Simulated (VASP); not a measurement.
# GW-BSE spectrum of NaCl, part 2 of 3

Wanted: the lowest vertical excitons of NaCl and its absorption. The cell is of the rock-salt type, one of the forms listed for this formula. The start is a cell from a database of measured crystal structures.

VASP 6.6.1, plane waves and PAW; the level of theory is named at each step.

So far. Step 2 (Ground state): The cell has a gap of 5.16 eV on mesh and path. Step 3 (Empty bands): WAVECAR now holds 104 bands for 16 electrons. Its independent-particle dielectric tensor has xx, yy, zz = 2.8, 2.8, 2.8 on this mesh, which isn't tested for convergence in mesh or bands and lacks local fields.

The database entry behind the starting cell differs from later determinations by our own check (an axis about 0.4 % short against later determinations), so it need not match the best structure at ambient conditions.

### 4. G0W0

This step: G0W0 on PBE; plane waves and PAW (Na_sv_GW, Cl_GW) (VASP 6.6.1).

One pass of GW corrects the levels to first order, with G and W from the starting orbitals. LWAVE keeps the quasiparticle levels in WAVECAR, and the W files hold the screened interaction for the next step.

INCAR

```
SYSTEM = NaCl
PREC = Accurate
ENCUT = 400
ISMEAR = 0
SIGMA = 0.01
LREAL = .FALSE.
GGA = PE
NBANDS = 104
ALGO = EVGW0
NELMGW = 1
ENCUTGW = 100
NOMEGA = 48
PRECFOCK = Fast
NBANDSGW = 16
LWAVE = .TRUE.
LCHARG = .FALSE.
```

POSCAR

```
NaCl
1.0
    0.0000000000      2.8100000000      2.8100000000
    2.8100000000      0.0000000000      2.8100000000
    2.8100000000      2.8100000000      0.0000000000
Na Cl
1 1
Direct
    0.0000000000      0.0000000000      0.0000000000
    0.5000000000      0.5000000000      0.5000000000
```

KPOINTS

```
Automatic mesh
0
Gamma
6 6 6
0 0 0
```

The projector-augmented-wave data sets are Na_sv_GW and Cl_GW (PBE family, release 64).

The run is started by

```sh
$ mpirun -np 8 vasp_std
```

Output:

```text
[banner, memory and clock lines left out]
running    8 mpi-ranks, on    1 nodes
 distrk:  each k-point on    8 cores,    1 groups
 distr:  one band on    1 cores,    8 groups

 POSCAR found type information on POSCAR NaCl
 POSCAR found :  2 types and       2 ions
 [... a notice as in an earlier step ...]

|                                                                             |
|           W    W    AA    RRRRR   N    N  II  N    N   GGGG   !!!           |
|           W    W   A  A   R    R  NN   N  II  NN   N  G    G  !!!           |
|           W    W  A    A  R    R  N N  N  II  N N  N  G       !!!           |
|           W WW W  AAAAAA  RRRRR   N  N N  II  N  N N  G  GGG   !            |
|           WW  WW  A    A  R   R   N   NN  II  N   NN  G    G                |
|           W    W  A    A  R    R  N    N  II  N    N   GGGG   !!!           |
|                                                                             |
|     The default for ENCUTGWSOFT is different in this version of VASP.       |
|     please manually set ENCUTGWSOFT =100 in the INCAR file.                 |
|                                                                             |

 LDA part: xc-table for (Slater+PW92), standard interpolation
 found WAVECAR, reading the header
 POSCAR, INCAR and KPOINTS ok, starting setup
 FFT: planning ... GRIDC
 FFT: planning ... GRID_SOFT
 FFT: planning ... GRID
 reading WAVECAR
 the WAVECAR file was read successfully
 initial charge from wavefunction
 available memory per node:     66.85 GB, setting MAXMEM to     68456

 The Fermi energy was updated, please check that it is located mid-gap
 values below the HOMO (VB) or above the LUMO (CB) will cause erroneous energies
 E-fermi :   1.7024

 calculate exact exchange contribution
 the WAVEDER file was read successfully
energies w=
    0.000    0.000    1.615    0.000    3.223    0.000    4.820    0.000
    6.401    0.000    7.962    0.000    9.499    0.000   11.011    0.000
   12.496    0.000   13.956    0.000   15.390    0.000   16.802    0.000
   18.192    0.000   19.564    0.000   20.922    0.000   22.269    0.000
   23.610    0.000   24.948    0.000   26.290    0.000   27.639    0.000
   29.002    0.000   30.384    0.000   31.793    0.000   33.234    0.000
   34.717    0.000   36.250    0.000   37.843    0.000   39.507    0.000
   41.256    0.000   43.105    0.000   45.072    0.000   47.178    0.000
   49.450    0.000   51.917    0.000   54.619    0.000   57.603    0.000
   60.928    0.000   64.671    0.000   68.931    0.000   73.837    0.000
   79.565    0.000   86.357    0.000   94.553    0.000  104.654    0.000
  117.419    0.000  134.064    0.000  156.657    0.000  189.036    0.000
 responsefunction array rank=     120
 LDA part: xc-table for (Slater+PW92), standard interpolation

 min. memory requirement per mpi rank    168.4 MB, per node   1347.5 MB

 allocating   6 responsefunctions rank=   120
 shmem allocating  48 responsefunctions rank=   120
 response function shared by NCSHMEM nodes    1
 Doing            6  frequencies on each core in blocks of           48
NQ=   1    0.0000    0.0000    0.0000,
|.........|.........|.........|.........|.........|.........|.........|.........
 performed        385000 updates of chi_q(r,r)
[... 24 lines left out ...]
 total number of BLAS operations        405.99 Gflops
NQ=   8   -0.3333    0.1667    0.0000,
|.........|.........|.........|.........|.........|.........|.........|.........
 performed       5815000 updates of chi_q(r,r)
 total number of BLAS operations        482.10 Gflops
NQ=   9   -0.1667    0.1667    0.0000,
|.........|.........|.........|.........|.........|.........|.........|.........
 performed       6612000 updates of chi_q(r,r)
 total number of BLAS operations        544.65 Gflops
NQ=  10    0.3333    0.3333    0.0000,
|.........|.........|.........|.........|.........|.........|.........|.........
 performed       7226000 updates of chi_q(r,r)
 total number of BLAS operations        597.83 Gflops
NQ=  11    0.5000    0.3333    0.0000,
|.........|.........|.........|.........|.........|.........|.........|.........
 performed       8196000 updates of chi_q(r,r)
 total number of BLAS operations        678.63 Gflops
NQ=  12   -0.3333    0.3333    0.0000,
|.........|.........|.........|.........|.........|.........|.........|.........
 performed       8993000 updates of chi_q(r,r)
 total number of BLAS operations        743.73 Gflops
NQ=  13    0.5000    0.5000    0.0000,
|.........|.........|.........|.........|.........|.........|.........|.........
 performed       9477000 updates of chi_q(r,r)
 total number of BLAS operations        776.56 Gflops
NQ=  14    0.5000    0.3333    0.1667,
|.........|.........|.........|.........|.........|.........|.........|.........
 performed      10454000 updates of chi_q(r,r)
 total number of BLAS operations        856.32 Gflops
NQ=  15   -0.3333    0.3333    0.1667,
|.........|.........|.........|.........|.........|.........|.........|.........
 performed      11344000 updates of chi_q(r,r)
 total number of BLAS operations        933.41 Gflops
NQ=  16   -0.3333    0.5000    0.1667,
|.........|.........|.........|.........|.........|.........|.........|.........
 performed      12141000 updates of chi_q(r,r)
 total number of BLAS operations       1002.43 Gflops
 resolving degeneracies of screened two electron integrals

 calculate QP shifts <psi_nk| G(iteration)W_0 |psi_nk>: iteration 1
 writing wavefunctions
 entering main loop
```

The job ended after 2.7 min (8 MPI ranks of Intel Xeon Platinum 8259CL at 2.50GHz (Skylake/Cascade Lake), shared host; peak memory 1.9 GiB).

OUTCAR, selected parts (step 4):

```text
The static configuration has the point symmetry O_h .

 Found     16 irreducible k-points:

   k-points           NKPTS =     16   k-points in BZ     NKDIM =    216   number of bands    NBANDS=    104

   NELECT =      16.0000    total number of electrons

 E-fermi :   1.7024

 QP shifts <psi_nk| G(iteration)W_0 |psi_nk>: iteration 1
 for sc-GW calculations column KS-energies equals QP-energies in previous step
 and V_xc(KS)=  KS-energies - (<T + V_ion + V_H > + <T+V_H+V_ion>^1  + <V_x>^1)
 k-point   1 :       0.0000    0.0000    0.0000
  band No.  KS-energies  QP-energies   sigma(KS)   V_xc(KS)     V^pw_x(r,r')   Z            occupation Imag(sigma)
    ...
      5     -13.5584     -14.9489     -16.9101     -14.9637     -24.2366       0.7144       2.0000       1.6870
      6      -0.8754      -2.6662     -16.7769     -14.5356     -18.8681       0.7990       2.0000       0.1878
      7      -0.8754      -2.6662     -16.7769     -14.5356     -18.8681       0.7990       2.0000       0.1878
      8      -0.8754      -2.6662     -16.7769     -14.5356     -18.8681       0.7990       2.0000       0.1878
      9       4.2803       5.2292      -7.0545      -8.1647      -4.1182       0.8547       0.0000      -0.1492
     10      10.1739      11.4759      -6.7623      -8.3076      -3.5249       0.8425       0.0000      -0.1949
     11      10.1739      11.4759      -6.7623      -8.3076      -3.5249       0.8425       0.0000      -0.1949
     12      10.1739      11.4759      -6.7623      -8.3076      -3.5249       0.8425       0.0000      -0.1949
    ...

 k-point   2 :       0.1667    0.0000    0.0000
  band No.  KS-energies  QP-energies   sigma(KS)   V_xc(KS)     V^pw_x(r,r')   Z            occupation Imag(sigma)
    ...
      5     -13.4760     -14.8575     -17.0115     -15.0784     -24.3236       0.7147       2.0000       1.6596
      6      -1.4842      -3.3597     -16.0039     -13.6419     -18.0975       0.7940       2.0000       0.2014
      7      -0.9458      -2.7530     -16.7032     -14.4401     -18.8032       0.7985       2.0000       0.1897
      8      -0.9458      -2.7530     -16.7032     -14.4401     -18.8032       0.7985       2.0000       0.1897
      9       5.0980       6.1097      -7.5443      -8.7392      -4.5933       0.8467       0.0000      -0.1552
     10       9.4182      10.5718      -6.6391      -8.0117      -3.4376       0.8404       0.0000      -0.1964
     11      10.4557      11.7949      -6.9418      -8.5378      -3.6609       0.8391       0.0000      -0.2024
     12      10.4557      11.7949      -6.9418      -8.5378      -3.6609       0.8391       0.0000      -0.2024
    ...

 k-point   3 :       0.3333    0.0000    0.0000
  band No.  KS-energies  QP-energies   sigma(KS)   V_xc(KS)     V^pw_x(r,r')   Z            occupation Imag(sigma)
    ...
      5     -13.3037     -14.6644     -17.2282     -15.3249     -24.5115       0.7149       2.0000       1.6057
      6      -2.4278      -4.4819     -15.2362     -12.6471     -17.4513       0.7933       2.0000       0.2350
      7      -1.0802      -2.9166     -16.5708     -14.2670     -18.6891       0.7971       2.0000       0.1936
      8      -1.0802      -2.9166     -16.5708     -14.2670     -18.6891       0.7971       2.0000       0.1936
      9       6.2036       7.2062      -7.1278      -8.3115      -4.1302       0.8471       0.0000      -0.1644
     10       9.2425      10.5162      -7.7342      -9.2697      -4.4049       0.8296       0.0000      -0.2208
     11      10.2717      11.6936      -7.4118      -9.1049      -4.1478       0.8398       0.0000      -0.1993
     12      10.2717      11.6936      -7.4118      -9.1049      -4.1478       0.8398       0.0000      -0.1993
    ...

[... 7 parts as in an earlier step ...]

[... 5 further parts left out ...]
```

This step gave:

* quasiparticle gap on the mesh: 7.895 eV
* smallest direct quasiparticle gap on the mesh: 7.895 eV
* gap of the starting orbitals on the mesh: 5.156 eV

GW takes the gap from 5.156 to 7.895 eV. The value holds for 104 bands, ENCUTGW = 100 eV and this mesh, and isn't shown to be converged in them.

### 5. BSE, Tamm-Dancoff

This step: BSE on G0W0 on PBE; plane waves and PAW (Na_sv_GW, Cl_GW) (VASP 6.6.1).

The Bethe-Salpeter equation adds the screened attraction of electron and hole to the quasiparticle pairs; ANTIRES = 0 leaves out the coupling to antiresonant pairs.

INCAR

```
SYSTEM = NaCl
PREC = Accurate
ENCUT = 400
ISMEAR = 0
SIGMA = 0.01
LREAL = .FALSE.
GGA = PE
NBANDS = 104
ALGO = BSE
NBANDSO = 4
NBANDSV = 4
OMEGAMAX = 25
NEDOS = 1000
CSHIFT = 0.1
PRECFOCK = Fast
LWAVE = .FALSE.
LCHARG = .FALSE.
ENCUTGW = 100
ANTIRES = 0
```

POSCAR is that of step 4.

KPOINTS is that of step 4.

The run is started by

```sh
$ mpirun -np 8 vasp_std
```

Output:

```text
[banner, memory and clock lines left out]
running    8 mpi-ranks, on    1 nodes
 distrk:  each k-point on    8 cores,    1 groups
 distr:  one band on    1 cores,    8 groups

 POSCAR found type information on POSCAR NaCl
 POSCAR found :  2 types and       2 ions
|                                                                             |
|           W    W    AA    RRRRR   N    N  II  N    N   GGGG   !!!           |
|           W    W   A  A   R    R  NN   N  II  NN   N  G    G  !!!           |
|           W    W  A    A  R    R  N N  N  II  N N  N  G       !!!           |
|           W WW W  AAAAAA  RRRRR   N  N N  II  N  N N  G  GGG   !            |
|           WW  WW  A    A  R   R   N   NN  II  N   NN  G    G                |
|           W    W  A    A  R    R  N    N  II  N    N   GGGG   !!!           |
|                                                                             |
|     For optimal performance we recommend to set                             |
|       NCORE = 2 up to number-of-cores-per-socket                            |
|     NCORE specifies how many cores store one orbital (NPAR=cpu/NCORE).      |
|     This setting can greatly improve the performance of VASP for DFT.       |
|     The default, NCORE=1 might be grossly inefficient on modern             |
|     multi-core architectures or massively parallel machines. Do your [...]  |
|     Unfortunately you need to use the default for GW and RPA                |
|     calculations (for HF NCORE is supported but not extensively tested      |
|     yet).                                                                   |
|                                                                             |

|                                                                             |
|           W    W    AA    RRRRR   N    N  II  N    N   GGGG   !!!           |
|           W    W   A  A   R    R  NN   N  II  NN   N  G    G  !!!           |
|           W    W  A    A  R    R  N N  N  II  N N  N  G       !!!           |
|           W WW W  AAAAAA  RRRRR   N  N N  II  N  N N  G  GGG   !            |
|           WW  WW  A    A  R   R   N   NN  II  N   NN  G    G                |
|           W    W  A    A  R    R  N    N  II  N    N   GGGG   !!!           |
|                                                                             |
|     The default for ENCUTGWSOFT is different in this version of VASP.       |
|     please manually set ENCUTGWSOFT =100 in the INCAR file.                 |
|                                                                             |

 LDA part: xc-table for (Slater+PW92), standard interpolation
 found WAVECAR, reading the header
 POSCAR, INCAR and KPOINTS ok, starting setup
 FFT: planning ... GRIDC
 FFT: planning ... GRID_SOFT
 FFT: planning ... GRID
 reading WAVECAR
 the WAVECAR file was read successfully
 initial charge from wavefunction
 available memory per node:     60.44 GB, setting MAXMEM to     61893

 The Fermi energy was updated, please check that it is located mid-gap
 values below the HOMO (VB) or above the LUMO (CB) will cause erroneous energies
 E-fermi :   1.2815

 the WAVEDER file was read successfully
 responsefunction array rank=     120

 min. memory requirement per mpi rank    130.6 MB, per node   1044.6 MB

 Doing            0  frequencies on each core in blocks of            0
 Found all WFULLXXXX.tmp files
 reading now WFULL0001.tmp
 reading now WFULL0002.tmp
 reading now WFULL0003.tmp
 reading now WFULL0004.tmp
 reading now WFULL0005.tmp
 reading now WFULL0006.tmp
 reading now WFULL0007.tmp
 reading now WFULL0008.tmp
 reading now WFULL0009.tmp
 reading now WFULL0010.tmp
 reading now WFULL0011.tmp
 reading now WFULL0012.tmp
 reading now WFULL0013.tmp
 reading now WFULL0014.tmp
 reading now WFULL0015.tmp
 reading now WFULL0016.tmp
 parallelization over k-points
 Using distributed matrix
 Using distributed eigensolver
 allocating two-electron 4 orbital integral table    4    4    4    4
 BSE setting up matrix
 available memory per node:     60.26 GB, setting MAXMEM to     61710
 Calculate matrix elements of the BSE Hamiltonian:
 Workload is divided into blocks of two-electron 4 orbital integrals computed in
  parallel.
 Each block/integral has dimensions  of (   4,   4,   4,   4) orbitals
 Total number of blocks/integrals:                23436
 Number of spins:                                     1
 Number of kpoints:                                 216
 Spin channel:                                        1
  Number of blocks of unoccupied bands:               1
  Number of blocks of occupied bands:                 1
 Number of rows/columns of blocks:                  216

                                                        Time (sec)
               Integrals                 Ranks       Real         CPU
  [         1 -       1728/     23436]     8         2.78        0.00
  [      1729 -       3456/     23436]     8         5.49        0.00
  [      3457 -       5184/     23436]     8         8.20        0.00
  [      5185 -       6912/     23436]     8        10.87        0.00
  [      6913 -       8640/     23436]     8        13.49        0.00
  [      8641 -      10368/     23436]     8        15.86        0.00
  [     10369 -      12096/     23436]     8        18.22        0.00
  [     12097 -      13824/     23436]     8        20.55        0.00
  [     13825 -      15552/     23436]     8        23.26        0.00
  [     15553 -      17280/     23436]     8        25.76        0.00
  [     17281 -      19008/     23436]     8        28.21        0.00
  [     19009 -      20736/     23436]     8        30.57        0.00
  [     20737 -      22464/     23436]     8        32.88        0.00
  [     22465 -      23328/     23436]     8        34.00        0.00
  [     23329 -      23436/     23436]     8        34.20        0.00

 BSE redistributing all elements
 BSE diagonalizing matrix PDSYEVX_ZHEEVX_DESC
 BSE calculating oscillator strength
```

Wall time 53 s (8 MPI ranks); peak memory 2.3 GiB.

Parts of OUTCAR (step 5):

```text
   NELECT =      16.0000    total number of electrons

 E-fermi :   1.2815

[... 8 parts as in an earlier step ...]

[... 2 further parts left out ...]
```

Numbers from this step:

| Item | Value |
| --- | --- |
| lowest excitation | 6.904 eV |
| direct gap less the lowest excitation | 0.9915 eV |

The imaginary dielectric function, xx has structure finer than the step of the table below, so its rows give means over 1 eV, whole bins alone (the curve runs from 0 to 25 eV). Peaks (eV: height): 6.9: 6.00, 7.6: 8.52, 8.8: 6.38, 10.3: 4.54, 11.4: 3.87, 12.6: 3.97.

From 4 filled and 4 empty bands alone, without any pair above OMEGAMAX = 25 eV, so strength is missing wherever others contribute; lines are broadened by CSHIFT, which also makes the tail under the first line. Table of imaginary dielectric function, xx by photon energy; means over each step:

| photon energy (eV) | imaginary dielectric function, xx |
| --- | --- |
| 1 | 0.00334 |
| 2 | 0.00732 |
| 3 | 0.0129 |
| 4 | 0.0227 |
| 5 | 0.0457 |
| 6 | 0.169 |
| 7 | 2.48 |
| 8 | 2.39 |
| 9 | 2.55 |
| 10 | 3.01 |
| 11 | 2.93 |
| 12 | 2.34 |
| 13 | 2.50 |
| 14 | 1.53 |
| 15 | 0.881 |
| 16 | 0.317 |
| 17 | 0.0837 |
| 18 | 0.0245 |
| 19 | 0.0140 |
| 20 | 0.0251 |
| 21 | 0.0326 |
| 22 | 0.0282 |
| 23 | 0.0140 |
| 24 | 0.00815 |

Some of the lowest 40 states alone, with states under 2.5 meV apart joined, scaled to the strongest line shown. Lines of the exciton spectrum (strongest = 100):

```csv
position (eV),lines merged,oscillator strength
6.904,3,72
7.570,3,100
7.945,3,0.0
7.966,2,0.0
8.050,3,0.0
8.078,3,0.0
8.081,2,0.0
8.362,3,19
8.409,3,0.0
8.466,3,0.0
8.479,3,0.0
8.569,1,0.0
8.646,3,1.9
8.688,1,0.0
8.692,3,0.0
```

The lowest excitation lies at 6.904 eV, -991 meV against the direct gap of these orbitals. No second mesh in this session tests these energies, peaks and heights.

### Correction: the frequency grid was too coarse

The frequency grid of the run of step 4 drew no warning, which doesn't mean that it is fine enough. With NOMEGA = 48 and the range left to VASP, the grid reaches 189 eV, and near 10 eV its points lie 1.51 eV apart. Unless CSHIFT is set, fewer frequencies also mean a wider broadening of the response, and a wide broadening shifts the quasiparticle levels.

The rerun takes more frequencies, sets the end of the grid's dense part (OMEGAMAX), and fixes CSHIFT so that grid and broadening can be tested one at a time. After a fresh ground state and empty bands, the GW step runs with these changes:

```diff
-NOMEGA = 48
+NOMEGA = 384
+MAXMEM = 1400
+OMEGAMAX = 30
+CSHIFT = 0.2
```

MAXMEM only caps each rank's memory. Started by `mpirun -np 8 vasp_std`, it gives these band edges in OUTCAR:

```text
 k-point   1 :       0.0000    0.0000    0.0000
  band No.  KS-energies  QP-energies   sigma(KS)   V_xc(KS)     V^pw_x(r,r')   Z            occupation Imag(sigma)
    ...
      8      -0.8754      -2.6539     -16.7629     -14.5356     -18.8681       0.7985       2.0000       0.0265
      9       4.2803       5.1954      -7.0999      -8.1647      -4.1182       0.8595       0.0000      -0.0298
```

One finer run alone wouldn't show convergence, so it is part of a series:

| run | NOMEGA | OMEGAMAX (eV) | CSHIFT (eV) | spacing near 10 eV (eV) | gap (eV) | wall time |
| --- | --- | --- | --- | --- | --- | --- |
| first run | 48 | default | default | 1.51 | 7.895 | 2.7 min |
| the same again | 48 | default | default | 1.51 | 7.895 | 1.9 min |
| test | 192 | 30 | 0.4 | 0.30 | 7.853 | 2.1 min |
| test | 192 | 30 | 0.2 | 0.30 | 7.857 | 2.1 min |
| rerun | 384 | 30 | 0.2 | 0.15 | 7.849 | 2.2 min |

Doubling the grid from 192 to 384 points moves the gap by 7 meV. Halving the broadening from 0.4 to 0.2 eV moves it by 4 meV. That leaves about 0.02 eV of doubt from the frequency integration. Differences are taken before rounding. The first run was on 8 MPI ranks of Intel Xeon Platinum 8259CL at 2.50GHz (Skylake/Cascade Lake), shared host. The new runs used another build of VASP 6.6.1, on 8 MPI ranks of AMD EPYC (Zen 3) in a virtual machine, shared host.

The Bethe-Salpeter steps read the quasiparticle levels and the screening, so they were run again on the new ones:

| step | lowest excitation, first (eV) | rerun (eV) | below the direct gap, first (eV) | below it, rerun (eV) | wall time |
| --- | --- | --- | --- | --- | --- |
| BSE, Tamm-Dancoff | 6.904 | 6.861 | 0.991 | 0.989 | 53 s → 42 s |

The quasiparticle gap on this mesh is 7.85 eV, not 7.90 eV: the first grid put it 0.05 eV too high. The GW correction to the starting gap is +2.69 eV in place of +2.74 eV. Anything else that rests on VASP's first quasiparticle levels still carries the first grid's error. The reruns keep the bands, response cutoff and k mesh of the first, so they say nothing about convergence in those.

[end of part 2 of 3]

[Lines on the potential files, build, host, timing and source positions are cut from VASP's logs without a mark.]

[Logs are printed without paths, hosts, clocks, repeated set-up lines and the standing remarks that a program may print on its own settings, such as how far it seeks lower states.]

[Hosts, paths, dates, database ids (printed as entryN), source tags and the programs' standing remarks are cut or masked in the printed files.]

[Pressures printed for these runs are not shown converged in the cutoff: they can be off by several GPa and have the wrong sign.]

[In band tables of VASP the shares of atoms and orbitals are scaled to a sum of 1 inside the atoms' spheres.]
